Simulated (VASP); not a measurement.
# Converging a slab model of Y(0001)

Aim: find which settings matter for a slab model of Y(0001), and what they cost.

Main program and level: VASP 6.6.1; PBEsol; plane waves and PAW (Y_sv), in the first sound run; inputs show where later runs differ.

Most raw output is cut from this account.

## Step 1: The starting structure

The cell holds 7 atoms: 7 Y. Cell: a = 3.650 Å, b = 3.650 Å, c = 35.202 Å, α = 90.0°, β = 90.0°, γ = 60.0°. Vacuum lies along c.

## Step 2: The base run

The base run sets the number that all others are held against.

File INCAR:

```
SYSTEM = Y
PREC = Normal
ENCUT = 350
EDIFF = 1E-06
NELM = 120
ISMEAR = 1
SIGMA = 0.1
LREAL = .FALSE.
ALGO = Normal
GGA = PS
NBANDS = 47
LORBIT = 11
LWAVE = .FALSE.
LCHARG = .FALSE.
KPAR = 4
IDIPOL = 3
LDIPOL = .TRUE.
DIPOL = 0.5 0.5 0.5
LVHAR = .TRUE.
LVACPOTAV = .TRUE.
NEDOS = 1500
```

File POSCAR:

```
Y
1.0
    3.6500000000      0.0000000000      0.0000000000
    1.8250000000      3.1609927238      0.0000000000
    0.0000000000      0.0000000000     35.2024500000
Y
7
Direct
    0.0000000000      0.0000000000      0.2556640234
    0.6666666667      0.6666666667      0.3371093489
    0.0000000000      0.0000000000      0.4185546745
    0.6666666667      0.6666666667      0.5000000000
    0.0000000000      0.0000000000      0.5814453255
    0.6666666667      0.6666666667      0.6628906511
    0.0000000000      0.0000000000      0.7443359766
```

File KPOINTS:

```
Automatic mesh
0
Gamma
9 9 1
0 0 0
```

PAW data sets: Y_sv (PBE family, release 64).

On the command line:

```console
$ mpirun -np 4 vasp_std
```

Elapsed: 2.4 min, on 4 MPI ranks of AMD EPYC 7R43, shared host; peak memory 1.1 GiB.

This run has no spin polarisation. Its electron count is odd, so without a moment it is a metal by construction. The PAW data sets were made with PBE, which is usual practice but a small mismatch for other functionals.

This step gave:

* electronic cycles: 62
* electrons: 77
* free energy (TOTEN): -46.03 eV
* energy at zero smearing: -46.02 eV
* Fermi energy: 0.3421 eV
* labelled metallic, from the levels on this mesh: yes
* dipole moment: 0, 0, 0 e·Å
* vacuum levels: 3.59, 3.59 eV
* work functions of the upper and lower face: 3.248, 3.248 eV
* highest filled level below the vacuum: 3.248 eV

The planar average of the electrostatic potential oscillates, so the rows of the table below give means over windows of 2.83 Å about each position, cut where the curve ends. Its maxima inside the range that stand out by 2 % of the span (Å: eV): 10.4: 1.06, 13.3: 0.870, 16.2: 0.899, 19.0: 0.899, 21.9: 0.870, 24.8: 1.06. Its minima: 8.9: -6.72, 11.8: -6.24, 14.8: -6.39, 17.6: -6.39, 20.4: -6.39, 23.4: -6.24, 26.3: -6.72.

Zero at the Fermi level. Planar average of the electrostatic potential against height; means over each step:

height (Å), planar average of the electrostatic potential (eV) and a bar from the least value:
```
     1.42       3.25 ##############################
     4.25       3.24 ##############################
     7.08       1.16 ####################
     9.91      -2.91 
    12.73      -2.80 #
    15.57      -2.87 
    18.39      -2.87 
    21.23      -2.88 
    24.05      -2.74 #
    26.88      -2.66 #
    29.71       3.14 #############################
    32.55       3.25 ##############################
```

Density of states in the PAW spheres, an atom over height of the layer and energy from the Fermi level.

Values in states/eV, 22 rows by 7 columns, each cell a mean:
```
1.76 0.61 0.71 0.62 0.71 0.61 1.76
1.35 1.38 1.37 1.32 1.37 1.38 1.35
0.96 0.89 0.87 0.91 0.87 0.89 0.96
0.47 0.51 0.62 0.68 0.62 0.51 0.47
0.53 0.56 0.59 0.58 0.59 0.56 0.53
0.44 0.44 0.42 0.42 0.42 0.44 0.44
0.29 0.37 0.42 0.39 0.42 0.37 0.29
0.15 0.13 0.13 0.16 0.13 0.13 0.15
0.14 0.15 0.16 0.14 0.16 0.15 0.14
0.09 0.07 0.10 0.10 0.10 0.07 0.09
0.06 0.07 0.06 0.05 0.06 0.07 0.06
0.04 0.05 0.05 0.06 0.05 0.05 0.04
0.02 0.03 0.03 0.03 0.03 0.03 0.02
0.00 0.00 0.00 0.01 0.00 0.00 0.00
0.00 0.00 0.00 0.00 0.00 0.00 0.00
0.00 0.00 0.00 0.00 0.00 0.00 0.00
0.00 0.00 0.00 0.00 0.00 0.00 0.00
0.00 0.00 0.00 0.00 0.00 0.00 0.00
0.00 0.00 0.00 0.00 0.00 0.00 0.00
0.00 0.00 0.00 0.00 0.00 0.00 0.00
0.00 0.00 0.00 0.00 0.00 0.00 0.00
0.00 0.00 0.00 0.00 0.00 0.00 0.00
```
Columns: height of the layer (Å) from 9 to 26.2; rows upwards: energy from the Fermi level (eV) from -7.9 to 0.5.

Force by atom:

| atom | x (eV/Å) | y (eV/Å) | z (eV/Å) | size |
| --- | --- | --- | --- | --- |
| Y1 | 0.000 | 0.000 | 0.323 | 0.323 |
| Y2 | 0.000 | 0.000 | -0.149 | 0.149 |
| Y3 | 0.000 | 0.000 | 0.024 | 0.024 |
| Y4 | 0.000 | 0.000 | 0.000 | 0.000 |
| Y5 | 0.000 | 0.000 | -0.024 | 0.024 |
| Y6 | 0.000 | 0.000 | 0.149 | 0.149 |
| Y7 | 0.000 | 0.000 | -0.323 | 0.323 |

The highest filled level lies 3.25 eV below the vacuum at the upper face.

Only the dipole across the slab is computed (IDIPOL = 3); zeros along the plane are no results.

The map of layer states is cut here 0.5 eV above the Fermi level, so it leaves out the states above that.

## Step 3: Another mesh, mesh points along a 3, k-mesh 3×3×1

The mesh decides how well the Fermi level or the band edge is found.

Edit INCAR of step 2 so:

```diff
@@ -14,3 +14,3 @@
 LCHARG = .FALSE.
-KPAR = 4
+NCORE = 4
 IDIPOL = 3
@@ -20,2 +20 @@
 LVACPOTAV = .TRUE.
-NEDOS = 1500
```

POSCAR is that of step 2.

File KPOINTS:

```
Automatic mesh
0
Gamma
3 3 1
0 0 0
```

On the command line:

```console
$ mpirun -np 4 vasp_std
```

Wall time 38 s (4 MPI ranks); peak memory 0.47 GiB; 2.5 min of CPU time.

This step gave:

* electronic cycles: 57
* free energy (TOTEN): -45.85 eV
* energy at zero smearing: -45.85 eV
* Fermi energy: 0.2689 eV
* vacuum levels: 3.63, 3.63 eV
* work functions of the upper and lower face: 3.361, 3.361 eV
* highest filled level below the vacuum: 3.361 eV

Force by atom:

| atom | x (eV/Å) | y (eV/Å) | z (eV/Å) | size |
| --- | --- | --- | --- | --- |
| Y1 | 0.000 | 0.000 | 0.396 | 0.396 |
| Y2 | 0.000 | 0.000 | -0.185 | 0.185 |
| Y3 | 0.000 | 0.000 | 0.031 | 0.031 |
| Y4 | 0.000 | 0.000 | 0.000 | 0.000 |
| Y5 | 0.000 | 0.000 | -0.031 | 0.031 |
| Y6 | 0.000 | 0.000 | 0.185 | 0.185 |
| Y7 | 0.000 | 0.000 | -0.396 | 0.396 |

Against the base run its depth below the vacuum changes by +0.11 eV and the energy by +25.0 meV an atom.

## Step 4: Another mesh, mesh points along a 6, k-mesh 6×6×1

Edit INCAR of step 3 so:

```diff
@@ -14,3 +14,3 @@
 LCHARG = .FALSE.
-NCORE = 4
+KPAR = 4
 IDIPOL = 3
```

POSCAR is that of step 3.

File KPOINTS:

```
Automatic mesh
0
Gamma
6 6 1
0 0 0
```

On the command line:

```console
$ mpirun -np 4 vasp_std
```

Elapsed: 2.3 min, on 4 MPI ranks; peak memory 0.96 GiB.

Against the base run its depth below the vacuum changes by -0.04 eV and the energy by -5.7 meV an atom.

## Step 5: Another mesh, mesh points along a 12, k-mesh 12×12×1

INCAR is that of step 4.

POSCAR is that of step 4.

File KPOINTS:

```
Automatic mesh
0
Gamma
12 12 1
0 0 0
```

On the command line:

```console
$ mpirun -np 4 vasp_std
```

It took 3.6 min on 4 MPI ranks; peak memory 1.2 GiB; 14 min of CPU time.

Against the base run its depth below the vacuum changes by +0.03 eV and the energy by +1.0 meV an atom.

## Step 6: Side by side

Times are for 4 MPI ranks of AMD EPYC 7R43, shared host. The series side by side:

| no. | mesh points along a | highest filled level below the vacuum (eV) | energy at zero smearing (eV) | time | memory (GiB) |
| --- | --- | --- | --- | --- | --- |
| 1 | 3 | 3.361 | -45.85 | 38 s | 0.47 |
| 2 | 6 | 3.211 | -46.06 | 2.3 min | 0.96 |
| 3 | 12 | 3.275 | -46.02 | 3.6 min | 1.2 |

## Step 7: Another vacuum, vacuum width 5

Too little vacuum lets the faces of neighbouring images overlap, and too much only costs plane waves.

INCAR is that of step 5.

File POSCAR:

```
Y
1.0
    3.6500000000      0.0000000000      0.0000000000
    1.8250000000      3.1609927238      0.0000000000
    0.0000000000      0.0000000000     22.2024500000
Y
7
Direct
    0.0000000000      0.0000000000      0.1126001860
    0.6666666667      0.6666666667      0.2417334573
    0.0000000000      0.0000000000      0.3708667287
    0.6666666667      0.6666666667      0.5000000000
    0.0000000000      0.0000000000      0.6291332713
    0.6666666667      0.6666666667      0.7582665427
    0.0000000000      0.0000000000      0.8873998140
```

File KPOINTS:

```
Automatic mesh
0
Gamma
9 9 1
0 0 0
```

On the command line:

```console
$ mpirun -np 4 vasp_std
```

Wall time 66 s (4 MPI ranks); peak memory 0.82 GiB.

This step gave:

```yaml
electronic_cycles: 40
free_energy_toten: -46.50 eV
energy_at_zero_smearing: -46.49 eV
fermi_energy: 2.318 eV
```

Force by atom:

| atom | x (eV/Å) | y (eV/Å) | z (eV/Å) | size |
| --- | --- | --- | --- | --- |
| Y1 | 0.000 | 0.000 | -0.053 | 0.053 |
| Y2 | 0.000 | 0.000 | -0.195 | 0.195 |
| Y3 | 0.000 | 0.000 | 0.031 | 0.031 |
| Y4 | 0.000 | 0.000 | 0.000 | 0.000 |
| Y5 | 0.000 | 0.000 | -0.031 | 0.031 |
| Y6 | 0.000 | 0.000 | 0.195 | 0.195 |
| Y7 | 0.000 | 0.000 | 0.053 | 0.053 |

The program found no flat vacuum in this gap and printed no vacuum level, so no level below the vacuum can be given.

## Step 8: Another vacuum, vacuum width 8

INCAR is that of step 7.

File POSCAR:

```
Y
1.0
    3.6500000000      0.0000000000      0.0000000000
    1.8250000000      3.1609927238      0.0000000000
    0.0000000000      0.0000000000     25.2024500000
Y
7
Direct
    0.0000000000      0.0000000000      0.1587147281
    0.6666666667      0.6666666667      0.2724764854
    0.0000000000      0.0000000000      0.3862382427
    0.6666666667      0.6666666667      0.5000000000
    0.0000000000      0.0000000000      0.6137617573
    0.6666666667      0.6666666667      0.7275235146
    0.0000000000      0.0000000000      0.8412852719
```

KPOINTS is that of step 7.

On the command line:

```console
$ mpirun -np 4 vasp_std
```

Wall time 1.8 min (4 MPI ranks); peak memory 0.88 GiB; 7.1 min of CPU time.

The program found no flat vacuum in this gap and printed no vacuum level, so no level below the vacuum can be given.

## Step 9: Another vacuum, vacuum width 24

INCAR is that of step 8.

File POSCAR:

```
Y
1.0
    3.6500000000      0.0000000000      0.0000000000
    1.8250000000      3.1609927238      0.0000000000
    0.0000000000      0.0000000000     41.2024500000
Y
7
Direct
    0.0000000000      0.0000000000      0.2912448168
    0.6666666667      0.6666666667      0.3608298778
    0.0000000000      0.0000000000      0.4304149389
    0.6666666667      0.6666666667      0.5000000000
    0.0000000000      0.0000000000      0.5695850611
    0.6666666667      0.6666666667      0.6391701222
    0.0000000000      0.0000000000      0.7087551832
```

KPOINTS is that of step 8.

On the command line:

```console
$ mpirun -np 4 vasp_std
```

Run time: 2.9 min. Hardware: 4 MPI ranks; peak memory 1.2 GiB.

Against the base run its depth below the vacuum changes by -0.01 eV and the energy by +0.0 meV an atom.

## Step 10: Side by side

Times are for 4 MPI ranks of AMD EPYC 7R43, shared host. Results by setting:

| no. | vacuum width | electronic cycles | free energy (TOTEN) (eV) | eigenvalues first band | time | memory (GiB) |
| --- | --- | --- | --- | --- | --- | --- |
| 1 | 5 | 40 | -46.50 | 25 | 66 s | 0.82 |
| 2 | 8 | 57 | -46.03 | 25 | 1.8 min | 0.88 |
| 3 | 24 | 68 | -46.03 | 24 | 2.9 min | 1.2 |

## Step 11: A lower cutoff, ENCUT 210

A lower cutoff is cheaper, and the test is whether a potential difference survives it better than the total energy.

Edit INCAR of step 9 so:

```diff
@@ -2,3 +2,3 @@
 PREC = Normal
-ENCUT = 350
+ENCUT = 210
 EDIFF = 1E-06
```

File POSCAR:

```
Y
1.0
    3.6500000000      0.0000000000      0.0000000000
    1.8250000000      3.1609927238      0.0000000000
    0.0000000000      0.0000000000     35.2024500000
Y
7
Direct
    0.0000000000      0.0000000000      0.2556640234
    0.6666666667      0.6666666667      0.3371093489
    0.0000000000      0.0000000000      0.4185546745
    0.6666666667      0.6666666667      0.5000000000
    0.0000000000      0.0000000000      0.5814453255
    0.6666666667      0.6666666667      0.6628906511
    0.0000000000      0.0000000000      0.7443359766
```

KPOINTS is that of step 9.

On the command line:

```console
$ mpirun -np 4 vasp_std
```

Wall time 71 s (4 MPI ranks); peak memory 0.68 GiB.

This step gave:

- electronic cycles: 72
- free energy (TOTEN): -45.96 eV
- energy at zero smearing: -45.96 eV
- Fermi energy: 0.3428 eV
- vacuum levels: 3.589, 3.589 eV
- work functions of the upper and lower face: 3.246, 3.246 eV
- highest filled level below the vacuum: 3.246 eV

Against the base run its depth below the vacuum changes by -0.00 eV and the energy by +8.8 meV an atom.

## Step 12: A lower cutoff, ENCUT 280

Edit INCAR of step 11 so:

```diff
@@ -2,3 +2,3 @@
 PREC = Normal
-ENCUT = 210
+ENCUT = 280
 EDIFF = 1E-06
```

POSCAR is that of step 11.

KPOINTS is that of step 11.

On the command line:

```console
$ mpirun -np 4 vasp_std
```

Wall time 88 s (4 MPI ranks); peak memory 0.87 GiB; 5.8 min of CPU time.

Numbers from this step:

```yaml
electronic_cycles: 61
free_energy_toten: -46.00 eV
energy_at_zero_smearing: -45.99 eV
fermi_energy: 0.3377 eV
vacuum_levels: 3.6, 3.6 eV
work_functions_of_the_upper_and_lower_face: 3.262, 3.262 eV
highest_filled_level_below_the_vacuum: 3.262 eV
```

Against the base run its depth below the vacuum changes by +0.01 eV and the energy by +4.3 meV an atom.

## Step 13: Another smearing width, SIGMA 0.02

The width trades sharpness at the Fermi level against the mesh needed.

Edit INCAR of step 12 so:

```diff
@@ -2,3 +2,3 @@
 PREC = Normal
-ENCUT = 280
+ENCUT = 350
 EDIFF = 1E-06
@@ -6,3 +6,3 @@
 ISMEAR = 1
-SIGMA = 0.1
+SIGMA = 0.02
 LREAL = .FALSE.
```

POSCAR is that of step 12.

KPOINTS is that of step 12.

On the command line:

```console
$ mpirun -np 4 vasp_std
```

Run time: 2.5 min. Hardware: 4 MPI ranks; peak memory 1 GiB; 9.9 min of CPU time.

This step gave:

- electronic cycles: 70
- free energy (TOTEN): -46.02 eV
- energy at zero smearing: -46.02 eV
- Fermi energy: 0.3665 eV
- vacuum levels: 3.575, 3.575 eV
- work functions of the upper and lower face: 3.209, 3.209 eV
- highest filled level below the vacuum: 3.209 eV

Against the base run its depth below the vacuum changes by -0.04 eV and the energy by +0.3 meV an atom.

## Step 14: Another smearing width, SIGMA 0.4

Edit INCAR of step 13 so:

```diff
@@ -6,3 +6,3 @@
 ISMEAR = 1
-SIGMA = 0.02
+SIGMA = 0.4
 LREAL = .FALSE.
```

POSCAR is that of step 13.

KPOINTS is that of step 13.

On the command line:

```console
$ mpirun -np 4 vasp_std
```

The job ended after 1.7 min (4 MPI ranks; peak memory 1.1 GiB; 6.7 min of CPU time).

This step gave:

| Item | Value |
| --- | --- |
| electronic cycles | 47 |
| free energy (TOTEN) | -46.07 eV |
| energy at zero smearing | -46.03 eV |
| Fermi energy | 0.2634 eV |
| vacuum levels | 3.691, 3.691 eV |
| work functions of the upper and lower face | 3.428, 3.428 eV |
| highest filled level below the vacuum | 3.428 eV |

Against the base run its depth below the vacuum changes by +0.18 eV and the energy by -0.8 meV an atom.

The program warns that the highest band is occupied in this run, so too few bands may distort its numbers.

## Step 15: The ladder

Times are for 4 MPI ranks of AMD EPYC 7R43, shared host. The runs compared:

| no. | run | electronic cycles | cutoff used less the lowest (eV) | free energy (TOTEN) (eV) | highest filled level below the vacuum (eV) | time | memory (GiB) |
| --- | --- | --- | --- | --- | --- | --- | --- |
| 1 | base run | 62 | 140 | -46.03 | 3.248 | 2.4 min | 1.1 |
| 2 | series over the cutoff | 72 | 0 | -45.96 | 3.246 | 71 s | 0.68 |
| 3 | series over the cutoff | 61 | 70 | -46.00 | 3.262 | 88 s | 0.87 |
| 4 | series over the smearing | 70 | 140 | -46.02 | 3.209 | 2.5 min | 1.0 |
| 5 | series over the smearing | 47 | 140 | -46.07 | 3.428 | 1.7 min | 1.1 |

## Step 16: Another level, functional LDA, disp none

This step: LDA; plane waves and PAW (Y_sv) (VASP 6.6.1).

Beside the numerical settings stands the choice of exchange and correlation.

Edit INCAR of step 14 so:

```diff
@@ -6,6 +6,6 @@
 ISMEAR = 1
-SIGMA = 0.4
+SIGMA = 0.1
 LREAL = .FALSE.
 ALGO = Normal
-GGA = PS
+GGA = CA
 NBANDS = 47
```

POSCAR is that of step 14.

KPOINTS is that of step 14.

On the command line:

```console
$ mpirun -np 4 vasp_std
```

The job ended after 2.2 min (4 MPI ranks; peak memory 0.91 GiB).

## Rerun: too few bands and LASPH was left off

The log of the single point in step 14 has this warning:

```text
 -----------------------------------------------------------------------------
|                                                                             |
|               ----> ADVICE to this user running VASP <----                  |
|                                                                             |
|     Your highest band is occupied at some k-points! Unless you are          |
|     performing a calculation for an insulator or semiconductor, without     |
|     unoccupied bands, you have included TOO FEW BANDS!! Please increase     |
|     the parameter NBANDS in file INCAR to ensure that the highest band      |
|     is unoccupied at all k-points. It is always recommended to include      |
|     a few unoccupied bands to accelerate the convergence of                 |
|     molecular-dynamics runs (even for insulators or semiconductors),        |
|     since the presence of unoccupied bands improves wavefunction            |
|     prediction and helps to suppress 'band-crossings'.                      |
|                                                                             |
 -----------------------------------------------------------------------------
```

With 47 bands, the top one holds electrons at some k points. With no empty band above it, the run can't tell whether further states should hold some too. If they should, the Fermi level and all that follows from it are off.

The input of the same run doesn't set LASPH, which is off by default. Inside the PAW spheres, exchange and correlation then miss part of what the density's non-spherical shape contributes. That usually matters most for d and f shells, such as those of Y, and VASP doesn't warn of it.

The log of the same run has this warning:

```text
 -----------------------------------------------------------------------------
|                                                                             |
|           W    W    AA    RRRRR   N    N  II  N    N   GGGG   !!!           |
|           W    W   A  A   R    R  NN   N  II  NN   N  G    G  !!!           |
|           W    W  A    A  R    R  N N  N  II  N N  N  G       !!!           |
|           W WW W  AAAAAA  RRRRR   N  N N  II  N  N N  G  GGG   !            |
|           WW  WW  A    A  R   R   N   NN  II  N   NN  G    G                |
|           W    W  A    A  R    R  N    N  II  N    N   GGGG   !!!           |
|                                                                             |
|     Did not find any points to average over, which means that no vacuum     |
|     field-free region was found. Please increase the size of  your cell     |
|     in the dimension of the dipole correction to obtain accurate            |
|     workfunction values.                                                    |
|                                                                             |
 -----------------------------------------------------------------------------
```

Levels are measured from the potential in the vacuum, so it has to be flat there. Widening the vacuum shows whether it was wide enough.

The rerun has more bands, turns LASPH on and has 16 Å more vacuum, with the slab unchanged. Changes to INCAR:

```diff
-NBANDS = 47
+NBANDS = 72
+LASPH = .TRUE.
```

The runs side by side:

| run | bands | LASPH | cell height (Å) | work function, upper face (eV) | wall time |
| --- | --- | --- | --- | --- | --- |
| first run | 47 | off | 35.2 | 3.428 | 1.7 min |
| the same again | 47 | off | 35.2 | 3.428 | 1.9 min |
| test | 64 | on | 43.2 | 3.430 | 4.1 min |
| rerun | 72 | on | 51.2 | 3.427 | 7.4 min |

The last two rows agree within 0.004 eV, so these results are converged in these settings to about that. The warning on the bands is gone from the rerun's log. The rerun's log still has the warning on the vacuum. The first run was on 4 MPI ranks of AMD EPYC 7R43 (Zen 3), shared host. The new runs used another build of VASP 6.6.1, on 4 MPI ranks of AMD EPYC (Zen 3) in a virtual machine, shared host.

The work function at the upper face goes from 3.428 to 3.427 eV (0.0 %). The other numbers above are still those of the first settings.

[end of part 1 of 2]

[Lines on the potential files, build, host, timing and source positions are cut from VASP's logs without a mark.]

[Logs are printed without paths, hosts, clocks, repeated set-up lines and the standing remarks that a program may print on its own settings, such as how far it seeks lower states.]

[Hosts, paths, dates, database ids (printed as entryN), source tags and the programs' standing remarks are cut or masked in the printed files.]

[Runs that stopped without an error message from VASP are left out.]

[In band tables of VASP the shares of atoms and orbitals are scaled to a sum of 1 inside the atoms' spheres.]
